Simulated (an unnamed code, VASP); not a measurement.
# Cross-check of Cu2O between VASP and the unnamed code, part 2 of 4

One calculation is typed for both programs; each brings its own data sets and cutoff. How far apart do they land?  The cell comes out of the VASP series on this material, whose earlier steps may have relaxed, scaled or displaced it; both programs get it as it stands.

VASP 6.6.1 and the unnamed code.

So far: Set-up; the unnamed code: zone-centre phonons, PBEsol.

**3. VASP: zone-centre phonons, PBEsol**

Level of this step: PBEsol, no spin polarisation; plane waves and PAW (Cu, O) (VASP).

The same cell, functional and mesh now go to VASP, with its own data sets and cutoff.

Lines of VASP's logs that name or quote its potential files are left out.

INCAR

```
SYSTEM = Cu2O
PREC = Accurate
ENCUT = 520
EDIFF = 1E-08
NELM = 100
ISMEAR = 0
SIGMA = 0.02
LREAL = .FALSE.
ALGO = Normal
GGA = PS
NBANDS = 34
LORBIT = 11
LWAVE = .FALSE.
LCHARG = .FALSE.
KPAR = 4
IBRION = 8
LEPSILON = .TRUE.
```

POSCAR

```
Cu2O
1.0
    4.2600000000      0.0000000000      0.0000000000
    0.0000000000      4.2600000000      0.0000000000
    0.0000000000      0.0000000000      4.2600000000
Cu O
4 2
Direct
    0.2500000000      0.2500000000      0.2500000000
    0.2500000000      0.7500000000      0.7500000000
    0.7500000000      0.7500000000      0.2500000000
    0.7500000000      0.2500000000      0.7500000000
    0.0000000000      0.0000000000      0.0000000000
    0.5000000000      0.5000000000      0.5000000000
```

KPOINTS

```
Automatic mesh
0
Gamma
6 6 6
0 0 0
```

PAW data sets: Cu and O (PBE family, release 64).

Launch:

```sh
> mpirun -np 4 vasp_std
```

Log:

```text
[banner, memory and clock lines left out]
running    4 mpi-ranks, on    1 nodes
 distrk:  each k-point on    1 cores,    4 groups
 distr:  one band on    1 cores,    1 groups

 POSCAR found type information on POSCAR CuO
 POSCAR found :  2 types and       6 ions
|                                                                             |
|               ----> ADVICE to this user running VASP <----                  |
|                                                                             |
|     You enforced a specific xc type in the INCAR file but a different       |
|     [... a line on the potential file left out ...]
|     I HOPE YOU KNOW WHAT YOU ARE DOING!                                     |
|                                                                             |

 LDA part: xc-table for (Slater+PW92), standard interpolation
 POSCAR, INCAR and KPOINTS ok, starting setup
 FFT: planning ... GRIDC
 FFT: planning ... GRID_SOFT
 FFT: planning ... GRID
 WAVECAR not read
 entering main loop
       N       E                     dE             d eps       ncg     rms          rms(c)
DAV:   1     0.536206336680E+03    0.53621E+03   -0.25558E+04  1360   0.259E+03
DAV:   2     0.596410079497E+02   -0.47657E+03   -0.46162E+03  1370   0.479E+02
DAV:   3    -0.298263388762E+02   -0.89467E+02   -0.86142E+02  1876   0.229E+02
DAV:   4    -0.361622653014E+02   -0.63359E+01   -0.62287E+01  2084   0.682E+01
DAV:   5    -0.362329743073E+02   -0.70709E-01   -0.70619E-01  1922   0.894E+00    0.193E+01
DAV:   6    -0.338618191684E+02    0.23712E+01   -0.70183E+01  1754   0.158E+02    0.135E+01
DAV:   7    -0.298652118034E+02    0.39966E+01   -0.16624E+01  1772   0.101E+02    0.329E+00
DAV:   8    -0.299729722425E+02   -0.10776E+00   -0.22075E+00  1856   0.980E+00    0.157E+00
DAV:   9    -0.299456981176E+02    0.27274E-01   -0.14293E-01  1896   0.502E+00    0.901E-01
DAV:  10    -0.299328817325E+02    0.12816E-01   -0.71767E-02  1880   0.498E+00    0.277E-01
DAV:  11    -0.299315575161E+02    0.13242E-02   -0.71164E-03  2098   0.109E+00    0.487E-02
DAV:  12    -0.299315580820E+02   -0.56588E-06   -0.71194E-04  1718   0.269E-01    0.319E-02
DAV:  13    -0.299315546036E+02    0.34784E-05   -0.21459E-04  1808   0.232E-01    0.152E-02
DAV:  14    -0.299315510671E+02    0.35365E-05   -0.22607E-05  1904   0.104E-01    0.433E-03
DAV:  15    -0.299315508526E+02    0.21455E-06   -0.13212E-06  2054   0.165E-02    0.240E-03
DAV:  16    -0.299315508311E+02    0.21417E-07   -0.48070E-07  1836   0.516E-03    0.299E-04
DAV:  17    -0.299315508410E+02   -0.98526E-08   -0.40343E-08  1192   0.208E-03
   1 F= -.29931551E+02 E0= -.29931551E+02  d E =-.804049E-11
 Linear response reoptimize wavefunctions to high precision
DAV:   1    -0.299315508563E+02   -0.15260E-07   -0.18053E-09   784   0.573E-04
DAV:   2    -0.299315508565E+02   -0.24465E-09   -0.11923E-09   752   0.333E-04
DAV:   3    -0.299315508565E+02    0.18190E-11   -0.39766E-10   746   0.207E-04
 Linear response G [H, r] |phi>, progress :
  Direction:   1
       N       E                     dE             d eps       ncg     rms
RMM:   1    -0.159818697158E+03   -0.15982E+03   -0.42323E+02  2023   0.381E+02
RMM:   2    -0.153784085667E+03    0.60346E+01   -0.25161E+01  1720   0.809E+01
RMM:   3    -0.158156950401E+03   -0.43729E+01   -0.19652E+01  2100   0.301E+01
RMM:   4    -0.158635052072E+03   -0.47810E+00   -0.14799E+00  2061   0.608E+00
RMM:   5    -0.158672846596E+03   -0.37795E-01   -0.16933E-01  2169   0.173E+00
RMM:   6    -0.158676945051E+03   -0.40985E-02   -0.22427E-02  2240   0.488E-01
RMM:   7    -0.158677817503E+03   -0.87245E-03   -0.35077E-03  2182   0.164E-01
RMM:   8    -0.158677922383E+03   -0.10488E-03   -0.60778E-04  2192   0.644E-02
RMM:   9    -0.158677944951E+03   -0.22568E-04   -0.17477E-04  2140   0.303E-02
RMM:  10    -0.158677947776E+03   -0.28255E-05   -0.96263E-05  2084   0.196E-02
RMM:  11    -0.158677949825E+03   -0.20490E-05   -0.99656E-05  1905   0.155E-02
RMM:  12    -0.158677950344E+03   -0.51810E-06   -0.10094E-04  1722   0.156E-02
RMM:  13    -0.158677950879E+03   -0.53544E-06   -0.10558E-04  1616   0.153E-02
RMM:  14    -0.158677950768E+03    0.11118E-06   -0.10423E-04  1618   0.155E-02
 Linear response G [H, r] |phi>, progress :
  Direction:   2
       N       E                     dE             d eps       ncg     rms
RMM:   1    -0.159128881485E+03   -0.15913E+03   -0.41557E+02  2063   0.380E+02
RMM:   2    -0.156357749935E+03    0.27711E+01   -0.25839E+01  1707   0.781E+01
RMM:   3    -0.160411204824E+03   -0.40535E+01   -0.19382E+01  2112   0.299E+01
RMM:   4    -0.160908512129E+03   -0.49731E+00   -0.14188E+00  2082   0.609E+00
RMM:   5    -0.160945385703E+03   -0.36874E-01   -0.16480E-01  2174   0.179E+00
RMM:   6    -0.160949493088E+03   -0.41074E-02   -0.22218E-02  2239   0.502E-01
[...]
RMM:   8    -0.241543029168E+01   -0.32218E-04   -0.30134E-05  1914   0.233E-02
RMM:   9    -0.241543322070E+01   -0.29290E-05   -0.38010E-06  1859   0.674E-03
RMM:  10    -0.241543338149E+01   -0.16080E-06   -0.61272E-07  1749   0.227E-03
RMM:  11    -0.241543340417E+01   -0.22676E-07   -0.34046E-07  1573   0.118E-03
RMM:  12    -0.241543341308E+01   -0.89118E-08   -0.39577E-07  1359   0.966E-04
RMM:  13    -0.241543341560E+01   -0.25199E-08   -0.41178E-07  1258   0.898E-04
[...]
RMM:  11    -0.198310715004E+01   -0.19139E-04   -0.23541E-06  4431   0.273E-03    0.434E-04
RMM:  12    -0.198311679922E+01   -0.96492E-05   -0.23950E-06  4190   0.151E-03    0.814E-05
RMM:  13    -0.198312039958E+01   -0.36004E-05   -0.25272E-06  4480   0.110E-03    0.416E-05
RMM:  14    -0.198312186972E+01   -0.14701E-05   -0.25744E-06  4176   0.105E-03    0.846E-06
 change of polarisation eV/A/(eV/A) component  2 :    -0.333     3.832    -0.209
 dielectric tensor                  component  2 :    -0.779     9.969    -0.489
 Linear response to external field, progress :
  Direction:   3
       N       E                     dE             d eps       ncg     rms          rms(c)
RMM:   1    -0.906293464687E+00   -0.90629E+00   -0.40296E+00  3066   0.329E+01
RMM:   2    -0.176850096325E+01   -0.86221E+00    0.16063E+00  3382   0.716E+00    0.151E+00
RMM:   3    -0.188946234864E+01   -0.12096E+00    0.41391E-01  3459   0.366E+00    0.863E-01
RMM:   4    -0.197469609674E+01   -0.85234E-01   -0.37317E-02  3892   0.223E+00    0.105E-01
RMM:   5    -0.197815205127E+01   -0.34560E-02    0.74399E-04  3905   0.896E-01    0.737E-02
RMM:   6    -0.198075813542E+01   -0.26061E-02   -0.10900E-03  3695   0.410E-01    0.377E-02
RMM:   7    -0.198277523923E+01   -0.20171E-02   -0.30567E-04  3684   0.204E-01    0.877E-03
RMM:   8    -0.198298764931E+01   -0.21241E-03   -0.20634E-04  4390   0.875E-02    0.561E-03
RMM:   9    -0.198323107702E+01   -0.24343E-03   -0.17071E-05  4339   0.215E-02    0.269E-03
RMM:  10    -0.198308830236E+01    0.14277E-03   -0.90046E-07  4367   0.878E-03    0.803E-04
RMM:  11    -0.198310767305E+01   -0.19371E-04    0.12191E-06  4440   0.270E-03    0.417E-04
RMM:  12    -0.198311734695E+01   -0.96739E-05    0.12341E-06  4164   0.150E-03    0.740E-05
RMM:  13    -0.198312040979E+01   -0.30628E-05    0.14945E-06  4479   0.109E-03    0.403E-05
RMM:  14    -0.198312194280E+01   -0.15330E-05    0.15095E-06  4135   0.104E-03    0.789E-06
 change of polarisation eV/A/(eV/A) component  3 :    -0.219    -0.323     3.832
 dielectric tensor                  component  3 :    -0.513    -0.755     9.969
 Linear response DOF=           2
 Linear response progress:
  Degree of freedom:   1/  2
       N       E                     dE             d eps       ncg     rms          rms(c)
RMM:   1    -0.248626737421E+00   -0.24863E+00   -0.29802E-01  7168   0.655E+00
RMM:   2    -0.243133768303E+00    0.54930E-02   -0.11465E-02  5876   0.128E+00    0.156E-01
RMM:   3    -0.243608573624E+00   -0.47481E-03   -0.31561E-03  6960   0.354E-01    0.980E-02
RMM:   4    -0.243867008759E+00   -0.25844E-03   -0.39678E-04  6943   0.133E-01    0.135E-02
RMM:   5    -0.243841015893E+00    0.25993E-04   -0.15764E-08  7113   0.289E-02    0.668E-03
RMM:   6    -0.243847202567E+00   -0.61867E-05   -0.93961E-06  6154   0.967E-03    0.401E-03
RMM:   7    -0.243849749496E+00   -0.25469E-05   -0.20382E-06  5967   0.110E-02    0.250E-03
RMM:   8    -0.243849657135E+00    0.92361E-07   -0.85637E-07  5961   0.679E-03    0.402E-04
RMM:   9    -0.243845711969E+00    0.39452E-05   -0.11368E-06  7403   0.251E-03    0.257E-04
RMM:  10    -0.243844595164E+00    0.11168E-05   -0.43224E-07  7405   0.763E-04    0.162E-04
RMM:  11    -0.243843935554E+00    0.65961E-06   -0.28477E-07  6642   0.504E-04    0.858E-05
RMM:  12    -0.243843886069E+00    0.49485E-07   -0.89134E-07  6794   0.476E-04    0.573E-05
RMM:  13    -0.243843711570E+00    0.17450E-06   -0.65955E-07  7449   0.423E-04    0.236E-05
RMM:  14    -0.243843537252E+00    0.17432E-06   -0.25314E-07  8366   0.401E-04    0.740E-06
RMM:  15    -0.243843557293E+00   -0.20041E-07   -0.65181E-07  8505   0.368E-04    0.616E-06
RMM:  16    -0.243843544845E+00    0.12448E-07   -0.72625E-07  8883   0.360E-04    0.263E-06
RMM:  17    -0.243843533019E+00    0.11827E-07   -0.64391E-07  9086   0.359E-04    0.669E-07
RMM:  18    -0.243843524415E+00    0.86032E-08   -0.62914E-07  6980   0.356E-04    0.145E-07
RMM:  19    -0.243843523580E+00    0.83529E-09   -0.62932E-07  6312   0.356E-04    0.117E-07
RMM:  20    -0.243843524916E+00   -0.13361E-08   -0.63639E-07  5565   0.356E-04    0.510E-08
 first order change of Fermi-energy  -0.12523E-03
 force on displaced ion       1 direction 1 :  -9.489  -7.790  -7.790
 Born effective charge ion    1 direction 1 :   0.851   0.401   0.401
 Linear response progress:
  Degree of freedom:   2/  2
       N       E                     dE             d eps       ncg     rms          rms(c)
RMM:   1    -0.372870640941E+00   -0.37287E+00    0.44037E-01  7563   0.479E+00
RMM:   2    -0.361975820929E+00    0.10895E-01   -0.22566E-02  4050   0.177E+00    0.141E-01
RMM:   3    -0.364009979368E+00   -0.20342E-02   -0.88123E-03  4907   0.595E-01    0.748E-02
RMM:   4    -0.364461927541E+00   -0.45195E-03   -0.99730E-04  4378   0.329E-01    0.815E-02
RMM:   5    -0.365121525979E+00   -0.65960E-03   -0.36337E-04  4357   0.186E-01    0.164E-02
RMM:   6    -0.365189309444E+00   -0.67783E-04   -0.19697E-04  5706   0.694E-02    0.806E-03
RMM:   7    -0.365157230053E+00    0.32079E-04   -0.43794E-06  5262   0.157E-02    0.690E-03
RMM:   8    -0.365140915394E+00    0.16315E-04   -0.12121E-06  5519   0.835E-03    0.163E-03
RMM:   9    -0.365122343581E+00    0.18572E-04   -0.24499E-07  5622   0.386E-03    0.555E-04
RMM:  10    -0.365117140088E+00    0.52035E-05   -0.66979E-08  5674   0.166E-03    0.334E-04
RMM:  11    -0.365116626970E+00    0.51312E-06   -0.27604E-07  4951   0.798E-04    0.114E-04
RMM:  12    -0.365116319224E+00    0.30775E-06    0.15949E-07  5489   0.586E-04    0.452E-05
RMM:  13    -0.365116278028E+00    0.41196E-07   -0.31060E-07  5986   0.518E-04    0.255E-05
RMM:  14    -0.365116226122E+00    0.51905E-07   -0.21309E-07  5640   0.459E-04    0.154E-05
RMM:  15    -0.365116096587E+00    0.12954E-06   -0.28919E-07  6419   0.471E-04    0.250E-06
RMM:  16    -0.365116058447E+00    0.38140E-07   -0.28627E-07  6687   0.454E-04    0.230E-06
RMM:  17    -0.365116090417E+00   -0.31969E-07   -0.30001E-07  6724   0.449E-04    0.451E-07
RMM:  18    -0.365116091042E+00   -0.62494E-09   -0.30231E-07  6084   0.448E-04    0.176E-07
RMM:  19    -0.365116090938E+00    0.10390E-09   -0.30517E-07  5170   0.447E-04    0.430E-08
 first order change of Fermi-energy  -0.16583E+00
 force on displaced ion       5 direction 1 : -17.033  -0.000   0.000
 Born effective charge ion    5 direction 1 :  -1.717   0.000   0.000
 Born effective charges drift removed
 Linear response finished
```

**A fault in the set-up: LASPH was left off and too coarse a k mesh for the dielectric tensor**

The input of VASP's phonon run in step 3 doesn't set LASPH, which is off by default. Inside the PAW spheres, exchange and correlation then miss part of what the density's non-spherical shape contributes. That usually matters most for d and f shells, such as those of Cu, and VASP doesn't warn of it.

The dielectric tensor of the same run comes from a 6×6×6 mesh. It converges far more slowly with the k mesh than the energy does, because the transitions with the least energy weigh most and often lie in a small part of the zone. VASP doesn't warn of that, so only denser meshes can show it.

The rerun turns LASPH on and has a denser mesh (without the modes, to save time). Changes to INCAR:

```diff
-IBRION = 8
+LASPH = .TRUE.
```

KPOINTS:

```
Automatic mesh
0
Gamma
18 18 18
0 0 0
```

VASP rounds the bands to 36 for these ranks. The runs of the test:

| run | LASPH | k mesh | ε∞ xx |
| --- | --- | --- | --- |
| first run | off | 6×6×6 | 9.969 |
| the same again | off | 6×6×6 | 9.969 |
| test | on | 9×9×9 | 9.402 |
| test | on | 12×12×12 | 9.286 |
| rerun | on | 18×18×18 | 9.247 |

The last step of the series changes these results by at most 0.039 in ε∞, which is about how well the rerun is converged in these settings. The first run was on 4 MPI ranks of AMD EPYC 9R45 (Zen 5), shared host. The new runs used another build of VASP 6.6.1, on 16 MPI ranks of AMD EPYC (Zen 4) in a virtual machine, shared host.

ε∞ xx goes from 9.969 to 9.247 (-7.2 %). The new values replace the first ones. The other numbers above are still those of the first settings.

[end of part 2 of 4]

[Lines on the potential files, build, host, timing and source positions are cut from VASP's logs without a mark.]

[Logs are printed without paths, hosts, clocks, repeated set-up lines and the standing remarks that a program may print on its own settings, such as how far it seeks lower states.]

[Hosts, paths, dates, database ids (printed as entryN), source tags and the programs' standing remarks are cut or masked in the printed files.]
